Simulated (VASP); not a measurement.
# Se (Pm-3n) in VASP: a series of runs

Runs on Se. Level: PBEsol. Tasks: relaxation of cell and atoms, single point.

All numbers are computed with VASP 6.6.1; they aren't measurements. Logs are shortened: lines on timing, memory, paths and dates and some standing lists are left out, and cuts for length are marked.

**1. Starting point**

It takes space group Pm-3n (No. 223, cubic). Conventional cell: a = 5.980 Å, b = 5.980 Å, c = 5.980 Å, α = 90.00°, β = 90.00°, γ = 90.00°. Se (site symmetry m-3) is surrounded by 12 Se at 3.34 Å. Around Se (site symmetry -4m2) lie 6 Se at 2.99 to 3.34 Å.

The cell was built by a generator and needn't be a form met in nature.

**2. Relaxation of cell and atoms, PBEsol**

INCAR reads:

```
ALGO = Normal
EDIFF = 1E-7
EDIFFG = -0.04
ENCUT = 600
GGA = PS
IBRION = 2
ISIF = 3
ISMEAR = 0
LASPH = True
LCHARG = False
LREAL = False
LWAVE = False
NELM = 100
NSW = 90
PREC = Accurate
SIGMA = 0.1
```

KPOINTS reads:

```
k-points
0
Gamma
  4 4 4
```

POSCAR reads:

```
Se
1.0
    5.9801658726      0.0000000000      0.0000000000
    0.0000000000      5.9801658726      0.0000000000
    0.0000000000      0.0000000000      5.9801658726
Se
8
Direct
    0.5000000000      0.5000000000      0.5000000000
    0.0000000000      0.0000000000      0.0000000000
    0.2500000000      0.0000000000      0.5000000000
    0.5000000000      0.2500000000      0.0000000000
    0.5000000000      0.7500000000      0.0000000000
    0.7500000000      0.0000000000      0.5000000000
    0.0000000000      0.5000000000      0.7500000000
    0.0000000000      0.5000000000      0.2500000000
```

Potentials or basis: VASP PAW PBE potentials, release 64 (Se).

On the command line:

```
> cat potpaw_PBE.64/Se/POTCAR > POTCAR
> mpirun -np 1 vasp_std > vasp.out
```

OUTCAR:

```text
EDIFF = 1E-7
   EDIFFG = -0.04
   ENCUT = 600
   GGA = PS
   IBRION = 2
   ISIF = 3
   ISMEAR = 0
   LASPH = True
   LREAL = False
   NELM = 100
   NSW = 90
   PREC = Accurate

 ion  position               nearest neighbor table
   1  0.500  0.500  0.500-
   2  0.000  0.000  0.000-
   3  0.250  0.000  0.500-
   4  0.500  0.250  0.000-
   5  0.500  0.750  0.000-
   6  0.750  0.000  0.500-
   7  0.000  0.500  0.750-
   8  0.000  0.500  0.250-

  LATTYP: Found a simple cubic cell.
 ALAT       =     5.9801658726

  Lattice vectors:

 A1 = (   5.9801658726,   0.0000000000,   0.0000000000)
 A2 = (   0.0000000000,   5.9801658726,   0.0000000000)
 A3 = (   0.0000000000,   0.0000000000,   5.9801658726)

Analysis of symmetry for initial positions (statically):
=====================================================================
 Subroutine PRICEL returns:
 Original cell was already a primitive cell.

 Routine SETGRP: Setting up the symmetry group for a
 simple cubic supercell.

 Subroutine GETGRP returns: Found 48 space group operations
 (whereof 24 operations were pure point group operations)
 out of a pool of 48 trial point group operations.

The static configuration has the point symmetry T_h .
 The point group associated with its full space group is O_h .

Analysis of symmetry for dynamics (positions and initial velocities):
=====================================================================
 Subroutine PRICEL returns:
 Original cell was already a primitive cell.

 Routine SETGRP: Setting up the symmetry group for a
 simple cubic supercell.

 Subroutine GETGRP returns: Found 48 space group operations
 (whereof 24 operations were pure point group operations)
 out of a pool of 48 trial point group operations.

The dynamic configuration has the point symmetry T_h .
 The point group associated with its full space group is O_h .

 Subroutine INISYM returns: Found 48 space group operations
 (whereof 24 operations are pure point group operations),
 and found     1 'primitive' translations

----------------------------------------------------------------------------------------

                                     Primitive cell

  volume of cell :     213.8650

  direct lattice vectors                    reciprocal lattice vectors
     5.980165873  0.000000000  0.000000000     0.167219442  0.000000000  0.000000000
     0.000000000  5.980165873  0.000000000     0.000000000  0.167219442  0.000000000
     0.000000000  0.000000000  5.980165873     0.000000000  0.000000000  0.167219442

  length of vectors
     5.980165873  5.980165873  5.980165873     0.167219442  0.167219442  0.167219442

  position of ions in fractional coordinates (direct lattice)
     0.500000000  0.500000000  0.500000000
     0.000000000  0.000000000  0.000000000
     0.250000000  0.000000000  0.500000000
     0.500000000  0.250000000  0.000000000
     0.500000000  0.750000000  0.000000000
     0.750000000  0.000000000  0.500000000
     0.000000000  0.500000000  0.750000000
     0.000000000  0.500000000  0.250000000

  ion indices of the primitive-cell ions
   primitive index   ion index
                 1           1
                 2           2
                 3           3
                 4           4
                 5           5
                 6           6
                 7           7
                 8           8

[... 82 lines left out ...]
   LHFCALC =     F    Hartree Fock is set to
   AEXX    =    0.0000 exact exchange contribution
   IVDW    =     0    specifies the selected vdW correction
   LEPSILON=     F    determine dielectric tensor
   LRPA    =     F    only Hartree local field effects (RPA)
 conjugate gradient relaxation of ions
 non-spin polarized calculation
 Gauss-broadening in eV      SIGMA  =   0.10
  energy-cutoff  :      600.00
  volume of cell :      213.86
 maximum number of plane-waves:      7184
 NGX is ok and might be reduce to    48

--------------------------------------- Ionic step        1  -------------------------------------------

 number of electron      47.9999991 magnetization

 Free energy of the ion-electron system (eV)
  ---------------------------------------------------
  ext. energy  EPLUGINS =         0.00000000
  ---------------------------------------------------
  free energy    TOTEN  =       -22.89743392 eV

  energy without entropy =      -22.81096616  energy(sigma->0) =      -22.85420004

 E-fermi :   2.3323     XC(G=0):  -9.5092

 val. band max:        2.3047486954   @ k =   0.2500   0.2500   0.2500
 cond. band min:       2.3608598503   @ k =   0.2500   0.2500   0.2500
 fundamental gap:      0.0561111550
 Fermi energy:         2.3322705786

 k-point     1 :       0.0000    0.0000    0.0000
  band No.  band energies     occupation
      1     -11.7508      2.00000
      2     -10.1716      2.00000
      3     -10.1716      2.00000
      4     -10.1214      2.00000
      5      -9.2483      2.00000
      6      -8.9980      2.00000
[... 309 lines left out ...]
     28       2.1572      1.98671
     29       2.1572      1.98671

------------------------ aborting loop because EDIFF is reached ----------------------------------------

  FORCE on cell =-STRESS in cart. coord.  units (eV):
  Direction    XX          YY          ZZ          XY          YZ          ZX
  --------------------------------------------------------------------------------------
  -------------------------------------------------------------------------------------
  Total      -15.8208946    -15.8208946    -15.8208946     -0.0000000     -0.0000000     -0.0000000
  in kB     -118.5228072   -118.5228072   -118.5228072     -0.0000000     -0.0000000     -0.0000000
  external PRESSURE =    -118.5228072 kB  Pullay stress =       0.0000000 kB

 VOLUME and BASIS-vectors are now :
 -----------------------------------------------------------------------------
  energy-cutoff  :      600.00
  volume of cell :      213.86
      direct lattice vectors                 reciprocal lattice vectors
     5.980165873  0.000000000  0.000000000     0.167219442  0.000000000  0.000000000
     0.000000000  5.980165873  0.000000000     0.000000000  0.167219442  0.000000000
     0.000000000  0.000000000  5.980165873     0.000000000  0.000000000  0.167219442

 POSITION                                       TOTAL-FORCE (eV/Angst)
 -----------------------------------------------------------------------------------
      2.99008      2.99008      2.99008         0.000000     -0.000000      0.000000
      0.00000      0.00000      0.00000         0.000000     -0.000000      0.000000
      1.49504      0.00000      2.99008         0.000000     -0.000000     -0.000000
      2.99008      1.49504      0.00000         0.000000     -0.000000      0.000000
      2.99008      4.48512      0.00000         0.000000     -0.000000     -0.000000
      4.48512      0.00000      2.99008        -0.000000      0.000000     -0.000000
      0.00000      2.99008      4.48512        -0.000000     -0.000000      0.000000
      0.00000      2.99008      1.49504         0.000000      0.000000      0.000000
 -----------------------------------------------------------------------------------
    total drift:                                0.000000     -0.000000      0.000000

  FREE ENERGIE OF THE ION-ELECTRON SYSTEM (eV)
  ---------------------------------------------------
  free  energy   TOTEN  =       -22.8974339151 eV

  energy  without entropy=      -22.8109661630  energy(sigma->0) =      -22.85420004

--------------------------------------- Ionic step        2  -------------------------------------------

 number of electron      47.9999989 magnetization

 Free energy of the ion-electron system (eV)
  ---------------------------------------------------
  ext. energy  EPLUGINS =         0.00000000
  ---------------------------------------------------
  free energy    TOTEN  =       -25.67369220 eV

  energy without entropy =      -25.60984425  energy(sigma->0) =      -25.64176822

 E-fermi :   5.6068     XC(G=0): -10.8417

 val. band max:        5.5787496926   @ k =   0.5000   0.2500   0.2500
 cond. band min:       5.6550367397   @ k =   0.2500   0.2500   0.0000
 fundamental gap:      0.0762870470
 Fermi energy:         5.6067524449

 k-point     1 :       0.0000    0.0000    0.0000
  band No.  band energies     occupation
      1     -10.7470      2.00000
      2      -7.9402      2.00000
      3      -7.9402      2.00000
      4      -7.8246      2.00000
      5      -6.0413      2.00000
      6      -6.0167      2.00000
[... 309 lines left out ...]
     28       5.2053      2.00000
     29       5.2053      2.00000

------------------------ aborting loop because EDIFF is reached ----------------------------------------

  FORCE on cell =-STRESS in cart. coord.  units (eV):
  Direction    XX          YY          ZZ          XY          YZ          ZX
  --------------------------------------------------------------------------------------
  -------------------------------------------------------------------------------------
  Total       -0.1642398     -0.1642398     -0.1642398      0.0000000     -0.0000000     -0.0000000
  in kB       -1.6622150     -1.6622150     -1.6622150      0.0000000     -0.0000000     -0.0000000
  external PRESSURE =      -1.6622150 kB  Pullay stress =       0.0000000 kB

 VOLUME and BASIS-vectors are now :
 -----------------------------------------------------------------------------
  energy-cutoff  :      600.00
  volume of cell :      158.31
      direct lattice vectors                 reciprocal lattice vectors
     5.409626693 -0.000000000 -0.000000000     0.184855639  0.000000000  0.000000000
    -0.000000000  5.409626693 -0.000000000     0.000000000  0.184855639  0.000000000
    -0.000000000 -0.000000000  5.409626693     0.000000000  0.000000000  0.184855639

 POSITION                                       TOTAL-FORCE (eV/Angst)
 -----------------------------------------------------------------------------------
      2.70481      2.70481      2.70481         0.000000     -0.000000      0.000000
     -0.00000      5.40963     -0.00000         0.000000     -0.000000      0.000000
      1.35241      5.40963      2.70481         0.000000      0.000000      0.000000
      2.70481      1.35241     -0.00000         0.000000     -0.000000     -0.000000
      2.70481      4.05722      5.40963        -0.000000     -0.000000     -0.000000
      4.05722     -0.00000      2.70481        -0.000000     -0.000000     -0.000000
      5.40963      2.70481      4.05722         0.000000      0.000000      0.000000
     -0.00000      2.70481      1.35241        -0.000000     -0.000000     -0.000000
 -----------------------------------------------------------------------------------
    total drift:                                0.000000     -0.000000      0.000000

  FREE ENERGIE OF THE ION-ELECTRON SYSTEM (eV)
  ---------------------------------------------------
  free  energy   TOTEN  =       -25.6736921959 eV

  energy  without entropy=      -25.6098442486  energy(sigma->0) =      -25.64176822

 reached required accuracy - stopping structural energy minimisation
```

It took 2.5 min on 1 thread of Intel Xeon Platinum 8488C (Sapphire Rapids), shared host; peak memory 0.34 GiB.

Results:

```
Free energy                            : -25.6737 eV
Relaxed volume                         : 19.79 Å³/atom
Relaxed cell                           : a = 5.410 Å, b = 5.410 Å, c = 5.410 Å, α = 90.00°, β = 90.00°, γ = 90.00°
Space group after relaxing (to 0.05 Å) : Pm-3n (No. 223)
Energy gained by relaxing              : 347.0 meV/atom
Ionic steps                            : 2
Pressure after relaxing                : -0.2 GPa
```

The path:
| step | energy change (eV) | largest force (eV/Å) | pressure (GPa) | volume (Å³) |
| --- | --- | --- | --- | --- |
| 1 | 0.0000 | 0.0000 | -11.85 | 213.86 |
| 2 | -2.7763 | 0.0000 | -0.17 | 158.31 |

Final structure:
```cif
data_structure
_symmetry_space_group_name_H-M 'P 1'
_symmetry_Int_Tables_number 1
_cell_length_a 5.4096
_cell_length_b 5.4096
_cell_length_c 5.4096
_cell_angle_alpha 90.000
_cell_angle_beta 90.000
_cell_angle_gamma 90.000
_cell_volume 158.31
loop_
_atom_site_label
_atom_site_type_symbol
_atom_site_fract_x
_atom_site_fract_y
_atom_site_fract_z
_atom_site_occupancy
Se1 Se 0.50000 0.50000 0.50000 1
Se2 Se 0.00000 0.00000 0.00000 1
Se3 Se 0.25000 0.00000 0.50000 1
Se4 Se 0.50000 0.25000 0.00000 1
Se5 Se 0.50000 0.75000 0.00000 1
Se6 Se 0.75000 0.00000 0.50000 1
Se7 Se 0.00000 0.50000 0.75000 1
Se8 Se 0.00000 0.50000 0.25000 1
```

Caveat: the volume moved by over 15 % at a fixed basis, so the end points are rough; the bands computed are all filled at some k points, so no gap is given; the PAW data sets were made with another functional, which shifts forces and pressure a little.

**3. Single point, PBEsol**

This run uses another cell than the first one: it holds 4 atoms, not 8.

INCAR reads:

```
SYSTEM = Se
PREC = Accurate ; ENCUT = 520
EDIFF = 1E-7 ; ISMEAR = 0
SIGMA = 0.1 ; LREAL = .FALSE.
LASPH = .TRUE. ; NELM = 100
ALGO = Normal ; ISIF = 2
LWAVE = .FALSE. ; LCHARG = .TRUE.
GGA = PS ; LELF = .TRUE.
LVHAR = .TRUE. ; NBANDS = 20
```

KPOINTS reads:

```
regular mesh
0
G
  6 6 2
  0 0 0
```

POSCAR reads:

```
Se
1.0
    3.6397805508      0.0000000000      0.0000000000
   -1.8198902754      3.1521424212      0.0000000000
    0.0000000000      0.0000000000      9.9132234514
Se
4
Direct
    0.0000000000      0.0000000000      0.2500000000
    0.0000000000      0.0000000000      0.7500000000
    0.3333333333      0.6666666667      0.7500000000
    0.6666666667      0.3333333333      0.2500000000
```

Potentials or basis: VASP PAW PBE potentials, release 64 (Se).

On the command line:

```
> cat potpaw_PBE.64/Se/POTCAR > POTCAR
> mpirun -np 1 vasp_std > vasp.out
```

OUTCAR:

```text
SYSTEM = Se
   PREC = Accurate
   ENCUT = 520
   EDIFF = 1E-7
   ISMEAR = 0
   LREAL = .FALSE.
   LASPH = .TRUE.
   NELM = 100
   ISIF = 2
   GGA = PS

 ion  position               nearest neighbor table
   1  0.000  0.000  0.250-   4 2.10   4 2.10   4 2.10
   2  0.000  0.000  0.750-   3 2.10   3 2.10   3 2.10
   3  0.333  0.667  0.750-   2 2.10   2 2.10   2 2.10
   4  0.667  0.333  0.250-   1 2.10   1 2.10   1 2.10

  LATTYP: Found a hexagonal cell.
 ALAT       =     3.6397805508
 C/A-ratio  =     2.7235772358

  Lattice vectors:
[... 508 lines left out ...]
  Direction    XX          YY          ZZ          XY          YZ          ZX
  --------------------------------------------------------------------------------------
  -------------------------------------------------------------------------------------
  Total       50.0300713     50.0300713     -0.1868448      0.0000000      0.0000000      0.0000000
  in kB      704.7673513    704.7673513     -2.6320598      0.0000000      0.0000000      0.0000000
  external PRESSURE =     468.9675476 kB  Pullay stress =       0.0000000 kB

 VOLUME and BASIS-vectors are now :
 -----------------------------------------------------------------------------
  energy-cutoff  :      520.00
  volume of cell :      113.74
      direct lattice vectors                 reciprocal lattice vectors
     3.639780551  0.000000000  0.000000000     0.274741838  0.158622274  0.000000000
    -1.819890275  3.152142421  0.000000000     0.000000000  0.317244549  0.000000000
     0.000000000  0.000000000  9.913223451     0.000000000  0.000000000  0.100875362

 POSITION                                       TOTAL-FORCE (eV/Angst)
 -----------------------------------------------------------------------------------
      0.00000      0.00000      2.47831         0.000000     -0.000000     -0.000000
      0.00000      0.00000      7.43492         0.000000     -0.000000     -0.000000
     -0.00000      2.10143      7.43492         0.000000     -0.000000      0.000000
      1.81989      1.05071      2.47831        -0.000000      0.000000      0.000000
 -----------------------------------------------------------------------------------
    total drift:                                0.000000     -0.000000     -0.000000

  FREE ENERGIE OF THE ION-ELECTRON SYSTEM (eV)
  ---------------------------------------------------
  free  energy   TOTEN  =        -5.4645731401 eV

  energy  without entropy=       -5.4360034386  energy(sigma->0) =       -5.45028829
```

Wall time 27 s (1 thread of AMD EPYC 9R14 (Zen 4), shared host); peak memory 0.2 GiB.

What came out:

| Item | Value |
| --- | --- |
| Free energy | -5.4646 eV |
| Pressure | 46.9 GPa |
| Band gap on the k mesh | none (metal or under the smearing width) |

Levels at points of the mesh, in eV from the Fermi level:
```csv
k point,band 10,band 11,band 12,band 13,band 14,band 15
"(0.00, 0.00, 0.00)",-6.68,-0.36,-0.36,-0.35,-0.35,1.54
"(0.50, 0.00, 0.00)",-3.73,-2.41,-2.32,4.74,5.06,6.16
"(0.00, 0.00, 0.50)",-6.69,-0.35,-0.35,-0.35,-0.35,2.63
"(0.50, 0.00, 0.50)",-3.74,-2.38,-2.38,5.21,5.21,5.96
```

Caveat: the pressure on the cell as given is tens of GPa; the PAW data sets were made with another functional, which shifts forces and pressure a little; this functional lacks dispersion, which binds the layers, so the pressure and a relaxed spacing across them are unreliable.

A closer look at the VASP input:

The output of one of the VASP runs behind these results (Se, PBEsol, 4×4×4 mesh) holds a warning:

```
Your highest band is occupied at some k-points! Unless you are
performing a calculation for an insulator or semiconductor, without
unoccupied bands, you have included TOO FEW BANDS!! Please increase
the parameter NBANDS in file INCAR to ensure that the highest band
is unoccupied at all k-points. It is always recommended to include
a few unoccupied bands to accelerate the convergence of
molecular-dynamics runs (even for insulators or semiconductors),
since the presence of unoccupied bands improves wavefunction
prediction and helps to suppress 'band-crossings'.
```

With 29 bands the highest one wasn't always empty. A run without an empty band can't tell whether further states should be occupied, and if they should, its results are off.

The run was repeated with this line in the INCAR, all else as before:

```
NBANDS = 41
```

The warning no longer appears.

|  | first run | second run |
| --- | --- | --- |
| energy per atom, σ → 0 (eV) | -3.2052 | -3.2099 |
| relaxed volume per atom (Å³) | 19.79 | 19.77 |
| relaxed length of the first cell vector (Å) | 5.410 | 5.408 |

With the change the energy per atom falls by 0.0047 eV. As far as this setting goes, the second run's values are the better ones. But the second run ends far from its input cell, whose plane waves it kept, so it should be relaxed again from there. The other settings and the input cell are as before, and weren't tested.

Both runs used VASP 6.6.1, the later one in a build with local bug fixes that don't change this comparison. The second took 116 s on one core of an Intel Xeon 6975P-C, on a shared host.
